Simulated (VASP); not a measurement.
# Rhodium: structure and properties in VASP, part 2 of 4

What structure does Rhodium take at this level, and what are its properties? The start is a cell from a database of measured crystal structures.

VASP 6.6.1; r2SCAN; plane waves and PAW (Rh_pv).

Still holding for the runs below: This run has no spin polarisation. Its electron count is odd, so without a moment it is a metal by construction.

So far. Step 2 (Full relaxation (r2SCAN)): It ends with forces that vanish by symmetry and a pressure of 0.03 GPa. The volume lies +0.3 % from that of the database's start. Step 3 (Single point with fields (r2SCAN)): In this run the pressure is 0.00 GPa, small enough to go on.

The database entry behind the starting cell differs from later determinations by our own check (an axis about 0.2 % short against later determinations), so it need not match the best structure at ambient conditions.

**4. Bands along the symmetry lines (r2SCAN)**

The mesh alone shows little of the dispersion and can miss band extrema, so KPOINTS_OPT adds a path through the symmetry points after the self-consistent cycle.

INCAR reads:

```
SYSTEM = Rh
PREC = Accurate
ENCUT = 400
EDIFF = 1E-06
NELM = 100
ISMEAR = 1
SIGMA = 0.2
LREAL = .FALSE.
ALGO = Normal
METAGGA = R2SCAN
LASPH = .TRUE.
NBANDS = 18
LORBIT = 11
LWAVE = .FALSE.
LCHARG = .FALSE.
KPAR = 2
```

POSCAR reads:

```
Rh
1.0
    0.0000000000      1.8995419912      1.8995419912
    1.8995419912      0.0000000000      1.8995419912
    1.8995419912      1.8995419912      0.0000000000
Rh
1
Direct
    0.0000000000      0.0000000000      0.0000000000
```

KPOINTS reads:

```
Automatic mesh
0
Gamma
12 12 12
0 0 0
```

KPOINTS_OPT reads:

```
Line mode
16
Line-mode
Reciprocal
  0.00000000   0.00000000   0.00000000 GAMMA
  0.50000000   0.00000000   0.50000000 X

  0.50000000   0.00000000   0.50000000 X
  0.50000000   0.25000000   0.75000000 W

  0.50000000   0.25000000   0.75000000 W
  0.37500000   0.37500000   0.75000000 K

  0.37500000   0.37500000   0.75000000 K
  0.00000000   0.00000000   0.00000000 GAMMA

  0.00000000   0.00000000   0.00000000 GAMMA
  0.50000000   0.50000000   0.50000000 L

  0.50000000   0.50000000   0.50000000 L
  0.62500000   0.25000000   0.62500000 U

  0.62500000   0.25000000   0.62500000 U
  0.50000000   0.25000000   0.75000000 W

  0.50000000   0.25000000   0.75000000 W
  0.50000000   0.50000000   0.50000000 L

  0.50000000   0.50000000   0.50000000 L
  0.37500000   0.37500000   0.75000000 K

  0.62500000   0.25000000   0.62500000 U
  0.50000000   0.00000000   0.50000000 X
```

PAW data sets: Rh_pv (PBE family, release 64).

Command:

```bash
$ mpirun -np 2 vasp_std
```

What it wrote:

```text
[banner, memory and clock lines left out]
running    2 mpi-ranks, on    1 nodes
 distrk:  each k-point on    1 cores,    2 groups
 distr:  one band on    1 cores,    1 groups

 POSCAR found type information on POSCAR Rh
 POSCAR found :  1 types and       1 ions
 [... a notice as in an earlier step ...]

 LDA part: xc-table for (None), standard interpolation
 POSCAR, INCAR and KPOINTS ok, starting setup
 FFT: planning ... GRIDC
 FFT: planning ... GRID_SOFT
 FFT: planning ... GRID
 WAVECAR not read
 entering main loop
       N       E                     dE             d eps       ncg     rms          rms(c)
DAV:   1     0.948971732992E+02    0.94897E+02   -0.68384E+03  2688   0.754E+02
DAV:   2    -0.269020276130E+02   -0.12180E+03   -0.11564E+03  2794   0.266E+02
DAV:   3    -0.291202060364E+02   -0.22182E+01   -0.22097E+01  2912   0.388E+01
[... 3 lines left out ...]
DAV:   7    -0.241386506974E+02   -0.11306E-02   -0.43536E-02  2732   0.254E+00    0.172E+00
DAV:   8    -0.241369449268E+02    0.17058E-02   -0.32823E-03  2792   0.572E-01    0.363E-01
DAV:   9    -0.241370497693E+02   -0.10484E-03   -0.54167E-04  2812   0.233E-01    0.282E-02
DAV:  10    -0.241370918124E+02   -0.42043E-04   -0.93286E-05  2802   0.104E-01    0.354E-02
DAV:  11    -0.241370803124E+02    0.11500E-04   -0.78007E-06  2696   0.343E-02    0.104E-03
DAV:  12    -0.241370802739E+02    0.38419E-07   -0.16103E-07  1522   0.430E-03
   1 F= -.24137080E+02 E0= -.24138123E+02  d E =0.312696E-02
 Start KPOINTS_OPT (optional k-point list driver)
k-point batch [1-72\160]
       N       E                     dE             ncg
DAV:   1    -0.173953189094E+04   -0.36037E+05     2656
DAV:   2    -0.104238122020E+05   -0.86843E+04     2762
DAV:   3    -0.105710913848E+05   -0.14728E+03     2962
DAV:   4    -0.105715742684E+05   -0.48288E+00     2904
DAV:   5    -0.105715771880E+05   -0.29196E-02     2872
DAV:   6    -0.105715772157E+05   -0.27662E-04     2972
DAV:   7    -0.105715772160E+05   -0.27724E-06     2220
[...]
k-point batch [145-160\160]
       N       E                     dE             ncg
DAV:   1     0.367067858302E+05   -0.11547E+05      600
DAV:   2     0.347645041146E+05   -0.19423E+04      650
DAV:   3     0.347312871556E+05   -0.33217E+02      688
DAV:   4     0.347311804037E+05   -0.10675E+00      642
DAV:   5     0.347311798207E+05   -0.58299E-03      666
DAV:   6     0.347311798161E+05   -0.46296E-05      652
DAV:   7     0.347311798160E+05   -0.38781E-07      542
```

Run time: 24 s. Hardware: 2 MPI ranks of Intel Xeon 6975P-C (Granite Rapids), shared host; peak memory 0.23 GiB; 46 s of CPU time.

Parts of OUTCAR (step 4):

```text
The static configuration has the point symmetry O_h .

 Found     72 irreducible k-points:

   k-points           NKPTS =     72   k-points in BZ     NKDIM =     72   number of bands    NBANDS=     18

   NELECT =      15.0000    total number of electrons

 E-fermi :  11.8036

 k-point     1 :       0.0000    0.0000    0.0000
  band No.  band energies     occupation
    ...
      5       8.5872      2.00000
      6       8.5873      2.00000
      7       8.5873      2.00000
      8      10.6971      2.00000
      9      10.6971      2.00000
     10      28.5050      0.00000
     11      29.1372      0.00000
     12      34.2721      0.00000
     13      34.2721      0.00000
     14      34.2721      0.00000
    ...

 k-point     2 :       0.0833    0.0000    0.0000
  band No.  band energies     occupation
    ...
      5       8.4632      2.00000
      6       8.6976      2.00000
      7       8.6976      2.00000
      8      10.6390      2.00000
      9      10.6390      2.00000
     10      28.9131      0.00000
     11      29.1371      0.00000
     12      32.8446      0.00000
     13      34.6915      0.00000
     14      34.6915      0.00000
    ...

  Total        0.0005366      0.0005366      0.0005366     -0.0000000      0.0000000     -0.0000000
  in kB        0.0627206      0.0627206      0.0627206     -0.0000000      0.0000000     -0.0000000
  external PRESSURE =       0.0627206 kB  Pullay stress =       0.0000000 kB

 POSITION                                       TOTAL-FORCE (eV/Angst)
 -----------------------------------------------------------------------------------
      0.00000      0.00000      0.00000         0.000000     -0.000000      0.000000
 -----------------------------------------------------------------------------------
    total drift:                                0.000000     -0.000000     -0.000000

  FREE ENERGIE OF THE ION-ELECTRON SYSTEM (eV)
  ---------------------------------------------------
  free  energy   TOTEN  =       -24.1370802739 eV

  energy  without entropy=      -24.1402072381  energy(sigma->0) =      -24.13812260

[... 9 parts as in an earlier step ...]

[... 4 further parts left out ...]
```

Spin-orbit coupling is off here; it would split degenerate levels.

Numbers from this step:

```
bands    : 18
pressure : 0.006272 GPa
```

Electronic bands along the path, in eV, zero at the Fermi level; # counts the bands kept:

```csv
point,#1,#2,#3,#4,#5,#6
Γ,-8.23,-3.22,-3.22,-3.22,-1.11,-1.11
0.53 of the way,-5.75,-5.05,-1.84,-1.31,-1.31,-0.27
X,-6.60,-6.23,0.48,1.02,1.02,3.47
0.47 of the way,-6.10,-5.72,-1.19,-0.21,1.02,6.08
W,-5.25,-3.97,-3.97,-1.32,1.02,10.10
0.47 of the way,-5.44,-4.78,-2.90,-1.07,0.78,8.79
K,-5.77,-4.98,-2.15,-0.79,0.38,8.25
0.47 of the way,-5.09,-4.19,-3.18,-2.08,-1.80,1.29
Γ,-8.23,-3.22,-3.22,-3.22,-1.11,-1.11
0.47 of the way,-6.50,-3.44,-2.84,-2.84,-1.01,-1.01
L,-6.39,-3.33,-3.33,0.56,0.56,0.88
0.47 of the way,-5.61,-4.00,-2.55,-2.23,0.41,4.67
U,-5.77,-4.98,-2.15,-0.79,0.38,8.25
0.47 of the way,-5.50,-4.83,-2.76,-1.01,0.72,8.66
W,-5.25,-3.97,-3.97,-1.32,1.02,10.10
0.47 of the way,-5.10,-4.45,-2.92,-2.00,0.36,6.06
L,-6.39,-3.33,-3.33,0.56,0.56,0.88
0.53 of the way,-5.46,-4.13,-2.51,-2.33,0.37,5.27
K,-5.77,-4.98,-2.15,-0.79,0.38,8.25
jump to U,-5.77,-4.98,-2.15,-0.79,0.38,8.25
0.47 of the way,-6.30,-5.87,-0.53,0.03,0.83,5.48
X,-6.60,-6.23,0.48,1.02,1.02,3.47
```

The electronic bands as a text plot (rows in eV, shown from -8.0 to 8.0 only):

```
    7.7 |           *    *                          *
    7.0 |                                                   * *
    6.3 |                 *                  *
    5.7 |          *                                 *
    5.0 |                                   *              *   *
    4.3 |         *        *
    3.7 |        *                                    *   *     *
    3.0 |                   *              *
    2.3 |       *                                      * *
    1.7 |
    1.0 |       ********     *           **      ***    *      **
    0.3 |      ****     **              *********   *************
   -0.3 |   ***    *      *   **       **                     **
   -1.0 |*** **    ******* **   *******    *  *****    * *   *
   -1.7 | ** *            ** ****      *     *     ** *   * * *
   -2.3 |   *       *   *   ****            * ***    *     * *
   -3.0 |***           * **  *************** *        ***** *
   -3.7 | **         **    **  **   **    **     **** ** **
   -4.3 |   *        **  ******             **   * ***     **
   -5.0 |    *      ***** *  *                *******        *
   -5.7 |    ***   **  ***                  *****    **   ******
   -6.3 |   *  *****          **      ******           ***    ***
   -7.0 |  *                         *
   -7.7 | *                     *   *
         Γ       X    W  K        Γ      L     U  W     L   K|U X
```

There is no gap at this level.

**5. Density of states (r2SCAN)**

Here the states are counted by energy and projected on the atoms. The mesh is finer than in the run before.

Edit INCAR of step 4 so:

```diff
@@ -5,3 +5,3 @@
 NELM = 100
-ISMEAR = 1
+ISMEAR = -5
 SIGMA = 0.2
@@ -16 +16,2 @@
 KPAR = 2
+NEDOS = 2001
```

POSCAR is that of step 4.

KPOINTS reads:

```
Automatic mesh
0
Gamma
18 18 18
0 0 0
```

Command:

```bash
$ mpirun -np 2 vasp_std
```

What it wrote:

```text
[... set-up lines as in an earlier step ...]
 entering main loop
       N       E                     dE             d eps       ncg     rms          rms(c)
DAV:   1     0.960363648031E+02    0.96036E+02   -0.68097E+03  7174   0.751E+02
DAV:   2    -0.269055181525E+02   -0.12294E+03   -0.11674E+03  7558   0.268E+02
DAV:   3    -0.291072589261E+02   -0.22017E+01   -0.21928E+01  7936   0.388E+01
DAV:   4    -0.291142115183E+02   -0.69526E-02   -0.69527E-02  7718   0.222E+00
DAV:   5    -0.291142474287E+02   -0.35910E-04   -0.35910E-04  7638   0.142E-01    0.129E+01
DAV:   6    -0.241366448791E+02    0.49776E+01   -0.25873E+00  7154   0.210E+01    0.256E+00
DAV:   7    -0.241367751303E+02   -0.13025E-03   -0.42452E-02  7378   0.252E+00    0.175E+00
DAV:   8    -0.241352029272E+02    0.15722E-02   -0.38157E-03  7556   0.644E-01    0.333E-01
DAV:   9    -0.241352451589E+02   -0.42232E-04   -0.57674E-04  7624   0.258E-01    0.287E-02
DAV:  10    -0.241353021133E+02   -0.56954E-04   -0.10319E-04  7626   0.109E-01    0.376E-02
DAV:  11    -0.241352785924E+02    0.23521E-04   -0.92302E-06  7306   0.381E-02    0.766E-04
DAV:  12    -0.241352784617E+02    0.13074E-06   -0.14358E-07  4212   0.373E-03
   1 F= -.24135278E+02 E0= -.24135278E+02  d E =0.000000E+00
 -----------------------------------------------------------------------------
|                                                                             |
|           W    W    AA    RRRRR   N    N  II  N    N   GGGG   !!!           |
|           W    W   A  A   R    R  NN   N  II  NN   N  G    G  !!!           |
|           W    W  A    A  R    R  N N  N  II  N N  N  G       !!!           |
|           W WW W  AAAAAA  RRRRR   N  N N  II  N  N N  G  GGG   !            |
|           WW  WW  A    A  R   R   N   NN  II  N   NN  G    G                |
|           W    W  A    A  R    R  N    N  II  N    N   GGGG   !!!           |
|                                                                             |
|     Tetrahedron method does not include variations of the Fermi             |
|     occupations, so forces and stress will be inaccurate. We suggest        |
|     using a different smearing scheme ISMEAR = 1 or 2 for metals in         |
|     relaxations.                                                            |
|                                                                             |
 -----------------------------------------------------------------------------
```

Elapsed: 35 s, on 2 MPI ranks; peak memory 0.27 GiB; 69 s of CPU time.

From OUTCAR (step 5):

```text
   k-points           NKPTS =    195   k-points in BZ     NKDIM =    195   number of bands    NBANDS=     18

   NELECT =      15.0000    total number of electrons

 E-fermi :  11.7775

 k-point     1 :       0.0000    0.0000    0.0000
  band No.  band energies     occupation
    ...
      5       8.5961      2.00000
      6       8.5962      2.00000
      7       8.5962      2.00000
      8      10.7058      2.00000
      9      10.7058      2.00000
     10      28.5015      0.00000
     11      29.1691      0.00000
     12      34.2714      0.00000
     13      34.2714      0.00000
     14      34.2714      0.00000
    ...

  Total        0.0185024      0.0185024      0.0185024     -0.0000000     -0.0000000      0.0000000
  in kB        2.1625258      2.1625258      2.1625258     -0.0000000     -0.0000000      0.0000000
  external PRESSURE =       2.1625258 kB  Pullay stress =       0.0000000 kB

 POSITION                                       TOTAL-FORCE (eV/Angst)
 -----------------------------------------------------------------------------------
      0.00000      0.00000      0.00000        -0.000000      0.000000     -0.000000
 -----------------------------------------------------------------------------------
    total drift:                                0.000000     -0.000000     -0.000000

  FREE ENERGIE OF THE ION-ELECTRON SYSTEM (eV)
  ---------------------------------------------------
  free  energy   TOTEN  =       -24.1352784617 eV

  energy  without entropy=      -24.1352784617  energy(sigma->0) =      -24.13527846

[... 6 parts as in an earlier step ...]

[... 10 further parts left out ...]
```

With tetrahedra the forces and stress of a metal are not exact derivatives of the energy.

Numbers from this step:

| Property | Result |
| --- | --- |
| irreducible k-points | 195 |
| Fermi energy | 11.78 eV |
| pressure | 0.2163 GPa |
| DOS at the Fermi level | 1.261 states/eV/cell |

The density of states has structure finer than the step of the table below, so its rows give means over 0.5 eV, whole bins alone (the curve runs from -12.0 to 7.98 eV). Peaks (eV: height): total -5.49: 2.35, -4.30: 1.51, -2.77: 2.93, -2.18: 1.69, -1.25: 1.72, 0.48: 2.22; Rh d -5.49: 1.62, -4.30: 1.17, -2.77: 2.50, -2.18: 1.38, -1.25: 1.51, 0.48: 2.13; Rh s -5.53: 0.256, -2.87: 0.055.

States under -12.0 eV and over 8.0 eV are left out. Density of states against energy, zero at the Fermi level; means over each step; values in states/eV/cell:

```csv
energy (eV),total,Rh d,Rh s
-8.5,0,0,0
-8.0,0.0212,0,0.0134
-7.5,0.0547,6.0e-4,0.0332
-7.0,0.0856,0.00309,0.0485
-6.5,0.236,0.0878,0.0760
-6.0,1.14,0.706,0.184
-5.5,1.92,1.32,0.201
-5.0,1.43,1.07,0.0750
-4.5,1.18,0.919,0.0241
-4.0,1.19,0.958,0.0201
-3.5,1.36,1.10,0.0312
-3.0,2.09,1.71,0.0454
-2.5,1.46,1.21,0.0307
-2.0,1.31,1.08,0.0215
-1.5,1.48,1.29,0.0184
-1.0,1.32,1.17,0.0158
-0.5,1.14,1.02,0.0122
0.0,1.26,1.17,0.0121
0.5,1.81,1.72,0.0120
1.0,0.603,0.539,0.0148
1.5,0.215,0.139,0.0182
2.0,0.222,0.131,0.0202
2.5,0.223,0.120,0.0216
3.0,0.230,0.115,0.0223
3.5,0.231,0.105,0.0226
4.0,0.237,0.101,0.0222
4.5,0.230,0.0932,0.0212
5.0,0.221,0.0851,0.0202
5.5,0.212,0.0784,0.0188
6.0,0.198,0.0694,0.0170
6.5,0.180,0.0608,0.0154
7.0,0.166,0.0534,0.0135
7.5,0.140,0.0428,0.0114
```

The finer mesh and the other smearing move the Fermi level by -0.03 eV from the 12×12×12 run, a small shift, which tests the Fermi level alone. Of the states within 0.3 eV of the Fermi level, the largest shares in the PAW spheres are Rh d 93 %. The rest lies in smaller channels or between the spheres.

**6. Volume scan with r2SCAN**

An equation of state needs energies on both sides of the minimum, all on one mesh and cutoff.

INCAR reads:

```
SYSTEM = Rh
PREC = Accurate
ENCUT = 400
EDIFF = 1E-06
NELM = 100
ISMEAR = 1
SIGMA = 0.2
LREAL = .FALSE.
ALGO = Normal
METAGGA = R2SCAN
LASPH = .TRUE.
NBANDS = 13
LORBIT = 11
LWAVE = .FALSE.
LCHARG = .FALSE.
KPAR = 2
ISIF = 2
```

POSCAR reads:

```
Rh
1.0
    0.0000000000      1.8607649475      1.8607649475
    1.8607649475      0.0000000000      1.8607649475
    1.8607649475      1.8607649475      0.0000000000
Rh
1
Direct
    0.0000000000      0.0000000000      0.0000000000
```

KPOINTS reads:

```
Automatic mesh
0
Gamma
12 12 12
0 0 0
```

Command:

```bash
$ mpirun -np 2 vasp_std
```

What it wrote:

```text
[... set-up lines as in an earlier step ...]
 entering main loop
       N       E                     dE             d eps       ncg     rms          rms(c)
DAV:   1     0.849064987587E+02    0.84906E+02   -0.78666E+03  1890   0.105E+03
DAV:   2    -0.276762214446E+02   -0.11258E+03   -0.10776E+03  2007   0.331E+02
DAV:   3    -0.290220010228E+02   -0.13458E+01   -0.13439E+01  2257   0.411E+01
DAV:   4    -0.290270559598E+02   -0.50549E-02   -0.50542E-02  2092   0.261E+00
DAV:   5    -0.290270960718E+02   -0.40112E-04   -0.40112E-04  2187   0.206E-01    0.148E+01
DAV:   6    -0.240772509328E+02    0.49498E+01   -0.39572E+00  1887   0.283E+01    0.310E+00
DAV:   7    -0.240828249583E+02   -0.55740E-02   -0.45806E-02  1952   0.307E+00    0.216E+00
DAV:   8    -0.240801497149E+02    0.26752E-02   -0.38869E-03  1917   0.795E-01    0.340E-01
DAV:   9    -0.240801477833E+02    0.19316E-05   -0.57700E-04  2032   0.314E-01    0.256E-02
DAV:  10    -0.240801864366E+02   -0.38653E-04   -0.11118E-04  1997   0.136E-01    0.424E-02
DAV:  11    -0.240801748153E+02    0.11621E-04   -0.13514E-05  1922   0.526E-02    0.966E-04
DAV:  12    -0.240801747499E+02    0.65390E-07   -0.23272E-07  1001   0.611E-03
   1 F= -.24080175E+02 E0= -.24081108E+02  d E =0.279865E-02
```

Elapsed: 11 s, on 2 MPI ranks; peak memory 0.22 GiB; 21 s of CPU time.

Parts of OUTCAR (step 6):

```text
   ENCUT  =  400.0 eV  29.40 Ry    5.42 a.u.   4.29  4.29  4.29*2*pi/ulx,y,z

   NELECT =      15.0000    total number of electrons

 E-fermi :  12.9922

 k-point     1 :       0.0000    0.0000    0.0000
  band No.  band energies     occupation
    ...
      5       9.4419      2.00000
      6       9.4419      2.00000
      7       9.4419      2.00000
      8      11.7764      2.00000
      9      11.7764      2.00000
     10      29.6163      0.00000
     11      30.2474      0.00000
     12      35.7550      0.00000
     13      35.7550      0.00000

  Total        1.6801475      1.6801475      1.6801475      0.0000000     -0.0000000      0.0000000
  in kB      208.9072223    208.9072223    208.9072223      0.0000000     -0.0000000      0.0000000
  external PRESSURE =     208.9072223 kB  Pullay stress =       0.0000000 kB

 POSITION                                       TOTAL-FORCE (eV/Angst)
 -----------------------------------------------------------------------------------
      0.00000      0.00000      0.00000         0.000000      0.000000      0.000000
 -----------------------------------------------------------------------------------
    total drift:                                0.000000     -0.000000     -0.000000

  FREE ENERGIE OF THE ION-ELECTRON SYSTEM (eV)
  ---------------------------------------------------
  free  energy   TOTEN  =       -24.0801747499 eV

  energy  without entropy=      -24.0829734001  energy(sigma->0) =      -24.08110763

[... 5 parts as in an earlier step ...]

[... 11 further parts left out ...]
```

The scan keeps the cell's shape and the fractional positions fixed.

Numbers from this step:

```yaml
bands: 13
irreducible_k_points: 72
free_energy_toten: -24.08 eV
energy_at_zero_smearing: -24.08 eV
fermi_energy: 12.99 eV
pressure: 20.89 GPa
```

The pressure here is 20.89 GPa.

**Going back: too low a cutoff for the pressure**

This study has ENCUT = 400 eV for its scan of the volume. The stress converges more slowly with the cutoff than energy differences do. VASP takes it at a fixed set of plane waves, and what an incomplete set leaves out, the Pulay stress, makes the pressure too low and a relaxed cell too small. VASP doesn't warn of that. The scan shows it: its pressures should equal -dE/dV of its own energies, but lie 1.2 GPa below on average.

The scan's 7 single points are repeated at higher cutoffs. Changes from the first run's INCAR to the rerun's:

```diff
-ENCUT = 400
+ENCUT = 680
```

Started by `mpirun -np 2 vasp_std`, the last run ends with:

```text
DAV:  10    -0.241024182327E+02   -0.54630E-04   -0.16980E-04  1992   0.162E-01    0.322E-02
DAV:  11    -0.241024062471E+02    0.11986E-04   -0.14441E-05  1932   0.525E-02    0.105E-03
DAV:  12    -0.241024063621E+02   -0.11507E-06   -0.19231E-07  1156   0.541E-03
   1 F= -.24102406E+02 E0= -.24103535E+02  d E =0.338722E-02
```

The runs side by side (E is the free energy, in a Birch-Murnaghan fit):

| run | ENCUT (eV) | pressure less -dE/dV (GPa) | volume at zero pressure (Å³/atom) | volume at the energy's minimum (Å³/atom) | wall time |
| --- | --- | --- | --- | --- | --- |
| first runs | 400 | -1.23 | 13.709 | 13.769 | 74 s on 2 ranks, 7 runs |
| the same again | 400 | -1.23 | 13.709 | 13.769 | 80 s on 2 ranks, 7 runs |
| test | 520 | -0.11 | 13.761 | 13.767 | 1.8 min on 2 ranks, 7 runs |
| rerun | 680 | -0.05 | 13.763 | 13.766 | 2.8 min on 2 ranks, 7 runs |

The last two rows agree within 0.002 Å³/atom and 0.06 GPa, so the tabulated values have converged to about that. The first runs were on 2 MPI ranks of Intel Xeon 6975P-C (Granite Rapids), shared host. The later ones used another build of VASP 6.6.1, on AMD EPYC (Zen 3 and Zen 4) in virtual machines on shared hosts, so their times compare only roughly.

At the higher cutoff the two pressures agree within 0.06 GPa on average. The volume at zero pressure goes from 13.709 to 13.763 Å³/atom, while the volume at the energy's minimum goes from 13.769 to 13.766 Å³/atom. So pressures above at the first cutoff are too low by about 1.2 GPa, and a cell relaxed on them is too small by about 0.4 % in volume. The properties computed on that cell weren't redone in this section.

(Continued in part 3 of 4.)

[Lines on the potential files, build, host, timing and source positions are cut from VASP's logs without a mark.]

[Logs are printed without paths, hosts, clocks, repeated set-up lines and the standing remarks that a program may print on its own settings, such as how far it seeks lower states.]

[Hosts, paths, dates, database ids (printed as entryN), source tags and the programs' standing remarks are cut or masked in the printed files.]
